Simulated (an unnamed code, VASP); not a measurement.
MgO in VASP and in the unnamed code

```
Mg O
1.0
     0.00000    2.07963    2.07963
     2.07963    0.00000    2.07963
     2.07963    2.07963    0.00000
Mg O
1 1
Cartesian
  0.0000 0.0000 0.0000
  2.0796 2.0796 2.0796
```

Alike in both runs: task relaxation of cell and atoms; functional LDA; k mesh 10 × 10 × 10; occupations gaussian, width 0.02 eV; no spin polarisation.

|  | VASP | unnamed code |
| --- | --- | --- |
| version | VASP 6.6.1 | unnamed code |
| potentials or method | VASP PAW LDA potentials, release 64 (Mg_sv, O), cutoff 600 eV | scalar-relativistic, plane waves, PAW |
| valence electrons in the cell | 16 | 16 |

The unnamed code gave:

```
gap on the k mesh at the Fermi level, each at its own relaxed structure (eV) : 5.03
relaxed volume (Å³/atom)                                                     : 8.99
relaxed cell length with the largest relative difference (Å)                 : 2.941
```

**Question.** Estimate VASP's values.

**Answer.** gap on the k mesh at the Fermi level, each at its own relaxed structure (eV): 5.03; relaxed volume (Å³/atom): 9.02; relaxed cell length with the largest relative difference (Å): 2.944.

LDA's correlation is that of Perdew and Zunger in VASP and of Perdew and Wang (1992) in the unnamed code.

Noted on VASP's run: the cutoff is short for stress, so the pressure is rough.

A closer look at the VASP input:

There is a fault in the input of the VASP run above. ENCUT = 600 eV leaves little margin over the default cutoff (ENMAX) of the Mg_sv potential. An incomplete basis shows most in the stress, where it acts as a false pressure (Pulay stress), and so also in a relaxed cell. The usual choice for stresses is about 1.3 times the largest ENMAX.

The run was repeated with this line in the INCAR, all else as before:

```
ENCUT = 650
```

|  | first run | second run |
| --- | --- | --- |
| relaxed volume per atom (Å³) | 9.02 | 8.99 |
| relaxed length of the first cell vector (Å) | 2.944 | 2.941 |
| gap on the k mesh (eV) | 5.03 | 5.06 |

Here the values hardly move, which could only be known by checking.

Both runs used VASP 6.6.1, the later one in a build with local bug fixes that don't change this comparison.

The programs were launched with these commands:

- VASP: `mpirun -np 1 vasp_std > vasp.out`
- unnamed code: `dft run input.yaml --threads 1 --pin off --max-ram 3072MiB --backend cpu --events-out ev --progress --plain --runs-dir out`
